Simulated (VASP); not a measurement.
# GaP (I-4m2) in VASP: notebook

GaP is run at these levels: r2SCAN; tasks: dielectric tensor.

Everything below comes from runs of VASP 6.6.1. Logs are shortened: lines on timing, memory, paths and dates and some standing lists are left out, and cuts for length are marked.

**1. The cell of the first run**

The structure is tetragonal, space group I-4m2 (No. 119). The conventional cell has a = 3.854 Å, b = 3.854 Å, c = 5.287 Å, α = 90.00°, β = 90.00°, γ = 90.00°. Within 3.1 Å of Ga (site symmetry -4m2) lie 4 P at 2.34 Å. Within 3.1 Å of P (site symmetry -4m2) lie 4 Ga at 2.34 Å.

**2. Dielectric tensor, r2SCAN (uniaxial z strain -3.0%)**

Contents of INCAR:

```
PREC = Accurate
ENCUT = 520
EDIFF = 1E-8
ISMEAR = 0
SIGMA = 0.01
LREAL = False
LASPH = True
NELM = 60
ALGO = Normal
ISIF = 2
LWAVE = False
LCHARG = False
METAGGA = R2SCAN
LMIXTAU = True
LCALCEPS = True
```

Contents of KPOINTS:

```
regular mesh
0
Gamma
  6 6 6
```

Contents of POSCAR:

```
GaP
1.0
    0.0000000000      2.7253992874      2.6436373088
    2.7253992874      0.0000000000      2.6436373088
    2.7253992874      2.7253992874      0.0000000000
Ga P
1 1
Direct
    0.0000000000      0.0000000000      0.0000000000
    0.2500000000      0.2500000000      0.2500000000
```

Potentials or basis: VASP PAW PBE potentials, release 64 (Ga_d, P).

Run with:

```sh
$ cat potpaw_PBE.64/Ga_d/POTCAR potpaw_PBE.64/P/POTCAR > POTCAR
$ mpirun -np 1 vasp_std > vasp.out
```

OUTCAR:

```text
PREC = Accurate
   ENCUT = 520
   EDIFF = 1E-8
   ISMEAR = 0
   LREAL = False
   LASPH = True
   NELM = 60
   ISIF = 2
   METAGGA = R2SCAN

 ion  position               nearest neighbor table
   1  0.000  0.000  0.000-   2 2.34   2 2.34   2 2.34   2 2.34
   2  0.250  0.250  0.250-   1 2.34   1 2.34   1 2.34   1 2.34

  LATTYP: Found a body centered tetragonal cell.
 ALAT       =     3.8542966351
 C/A-ratio  =     1.3717871555

  Lattice vectors:

 A1 = (   0.0000000000,  -2.7253992874,  -2.6436373088)
 A2 = (   0.0000000000,   2.7253992874,  -2.6436373088)
 A3 = (   2.7253992874,   0.0000000000,   2.6436373088)

Analysis of symmetry for initial positions (statically):
=====================================================================
 Subroutine PRICEL returns:
 Original cell was already a primitive cell.

 Routine SETGRP: Setting up the symmetry group for a
 body centered tetragonal supercell.

 Subroutine GETGRP returns: Found  8 space group operations
 (whereof  8 operations were pure point group operations)
 out of a pool of 16 trial point group operations.

The static configuration has the point symmetry D_2d.

Analysis of symmetry for dynamics (positions and initial velocities):
=====================================================================
 Subroutine PRICEL returns:
 Original cell was already a primitive cell.

 Routine SETGRP: Setting up the symmetry group for a
 body centered tetragonal supercell.

 Subroutine GETGRP returns: Found  8 space group operations
 (whereof  8 operations were pure point group operations)
 out of a pool of 16 trial point group operations.

The dynamic configuration has the point symmetry D_2d.

 Subroutine INISYM returns: Found  8 space group operations
 (whereof  8 operations are pure point group operations),
 and found     1 'primitive' translations

----------------------------------------------------------------------------------------

                                     Primitive cell

  volume of cell :      39.2728

  direct lattice vectors                    reciprocal lattice vectors
     0.000000000  2.725399287  2.643637309    -0.183459357  0.183459357  0.189133357
[... 134 lines left out ...]

 E-fermi :   4.9950     XC(G=0): -10.6964

 val. band max:        4.9022218734   @ k =   0.0000   0.0000   0.0000
 cond. band min:   10000.0000000000   @ k =   0.0000   0.0000   0.0000
 fundamental gap:   9995.0977781266
 Fermi energy:         4.9949721243

 k-point     1 :       0.0000    0.0000    0.0000
  band No.  band energies     occupation
      1     -10.2690      2.00000
      2     -10.2672      2.00000
      3     -10.2591      2.00000
      4     -10.1445      2.00000
      5     -10.1398      2.00000
      6      -8.4753      2.00000
      7       4.7254      2.00000
      8       4.7255      2.00000
      9       4.9022      2.00000
     10   10000.0000      0.00000
     11   10000.0000      0.00000
     12   10000.0000      0.00000
     13   10000.0000      0.00000
[... 354 lines left out ...]
  band No.  band energies     occupation
      1     -10.3943      2.00000
      2     -10.2049      2.00000
      3     -10.1971      2.00000
      4     -10.1690      2.00000
      5     -10.1246      2.00000
      6      -5.6410      2.00000
      7      -1.8232      2.00000
      8       1.2422      2.00000
      9       2.2807      2.00000
     10   10000.0000      0.00000
     11   10000.0000      0.00000
     12   10000.0000      0.00000
     13   10000.0000      0.00000

 [... further k-points ...]

------------------------ aborting loop because EDIFF is reached ----------------------------------------

            Ionic dipole moment: p[ion]=(     6.81350     6.81350     6.60909 ) |e| Angst

 Total electronic dipole moment: p[elc]=(     0.01020     0.01020     0.02663 ) |e| Angst

 MACROSCOPIC STATIC DIELECTRIC TENSOR (including local field effects)
 ------------------------------------------------------
           9.010880     0.000000     0.000000
           0.000000     9.010880     0.000000
           0.000000     0.000000     8.718315
 ------------------------------------------------------

 PIEZOELECTRIC TENSOR (including local field effects) (e Angst)
          XX          YY          ZZ          XY          YZ          ZX
  --------------------------------------------------------------------------------
  x     0.00000     0.00000     0.00000     0.00000    -1.87084     0.00000
  y     0.00000     0.00000     0.00000     0.00000     0.00000    -1.87082
  z     0.00000     0.00000     0.00000    -1.96973     0.00000     0.00000

 PIEZOELECTRIC TENSOR (including local field effects) (C/m^2)
          XX          YY          ZZ          XY          YZ          ZX
  --------------------------------------------------------------------------------
  x     0.00000     0.00000     0.00000     0.00000    -0.76323     0.00000
  y     0.00000     0.00000     0.00000     0.00000     0.00000    -0.76322
  z     0.00000     0.00000     0.00000    -0.80357     0.00000     0.00000

 BORN EFFECTIVE CHARGES (including local field effects) (in |e|, cummulative output)
 ---------------------------------------------------------------------------------
 ion    1
    1     2.16596     0.00000     0.00000
    2     0.00000     2.16596     0.00000
    3     0.00000     0.00000     2.03414
 ion    2
    1    -2.16596     0.00000     0.00000
    2     0.00000    -2.16596     0.00000
    3     0.00000     0.00000    -2.03414

  FORCE on cell =-STRESS in cart. coord.  units (eV):
  Direction    XX          YY          ZZ          XY          YZ          ZX
  --------------------------------------------------------------------------------------
  -------------------------------------------------------------------------------------
  Total        0.5041779      0.5041779      1.0841464      0.0000000      0.0000000      0.0000000
  in kB       20.5684830     20.5684830     44.2289217      0.0000000      0.0000000      0.0000000
  external PRESSURE =      28.4552959 kB  Pullay stress =       0.0000000 kB

 VOLUME and BASIS-vectors are now :
 -----------------------------------------------------------------------------
  energy-cutoff  :      520.00
  volume of cell :       39.27
      direct lattice vectors                 reciprocal lattice vectors
     0.000000000  2.725399287  2.643637309    -0.183459357  0.183459357  0.189133357
     2.725399287  0.000000000  2.643637309     0.183459357 -0.183459357  0.189133357
     2.725399287  2.725399287  0.000000000     0.183459357  0.183459357 -0.189133357

 POSITION                                       TOTAL-FORCE (eV/Angst)
 -----------------------------------------------------------------------------------
      0.00000      0.00000      0.00000        -0.000000     -0.000000     -0.000000
      1.36270      1.36270      1.32182         0.000000      0.000000      0.000000
 -----------------------------------------------------------------------------------
    total drift:                               -0.000129     -0.000129     -0.000572

  FREE ENERGIE OF THE ION-ELECTRON SYSTEM (eV)
  ---------------------------------------------------
  free  energy   TOTEN  =       -21.4344087443 eV

  energy  without entropy=      -21.4344087443  energy(sigma->0) =      -21.43440874
```

It took 23 min on 1 thread of Intel Xeon 6975P-C (Granite Rapids), shared host; peak memory 0.36 GiB.

What came out:

```
Band gap on the k mesh                  : 1.58 eV (least direct gap 2.49 eV)
Electronic dielectric tensor (diagonal) : 9.01, 9.01, 8.72
Born charges (mean of the diagonal)     : Ga +2.12; P -2.12 e
```

Electronic dielectric tensor:
```
9.01 0.00 0.00
0.00 9.01 0.00
0.00 0.00 8.72
```

Born effective charge tensors (e):
atom 1, Ga
```
2.17 0.00 0.00
0.00 2.17 0.00
0.00 0.00 2.03
```
atom 2, P
```
-2.17  0.00  0.00
 0.00 -2.17  0.00
 0.00  0.00 -2.03
```

Dipole moments of the cell (e·Å, modulo the quantum; the electronic one includes what the last applied field induces): ionic 6.814, 6.814, 6.609; electronic 0.010, 0.010, 0.027

Caveat: the cell differs from its parent crystal (uniaxial z strain -3.0%); the PAW data sets were made with another functional, which shifts forces and pressure a little. A k mesh can miss the band edges.

(Continued in part 2 of 2.)

Where the log of VASP gives a gap of about 10000 eV, its empty bands hold a placeholder energy. The results here don't use that gap.

A second look at the settings:

The output of one of the VASP runs behind these results (GaP, r2SCAN, 6×6×6 mesh) holds a warning:

```
One or more components of EFIELD_PEAD are too large for comfort. In
all probability, you are too near to the onset of Zener tunneling.
Possible SOLUTIONS:
) Choose a smaller electric field.
) Use a less dense grid of k-points.
```

The finite field is too strong for this gap and k mesh. Near the onset of Zener tunnelling the polarised state is no longer stable, and the response needn't be linear. A weaker field also needs a tight EDIFF, as the signal shrinks with it.

The run was repeated with this line in the INCAR, and nothing else changed:

```
EFIELD_PEAD = 0.002 0.002 0.002
```

The warning no longer appears.

|  | first run | second run |
| --- | --- | --- |
| electronic dielectric constant, mean of the diagonal | 8.91 | 8.93 |
| largest Born charge in size, mean of the diagonal (e) | 2.12 | 2.17 |

With the change the largest Born charge rises by 0.05 e. The weaker field's signal is nearer the noise of the electronic convergence, so the difference is a guide to the uncertainty rather than a correction.

Both runs used VASP 6.6.1, the later one in a build with local bug fixes that don't change this comparison. The second took 16 min on one core of an Intel Xeon Platinum 8375C, on a shared host.
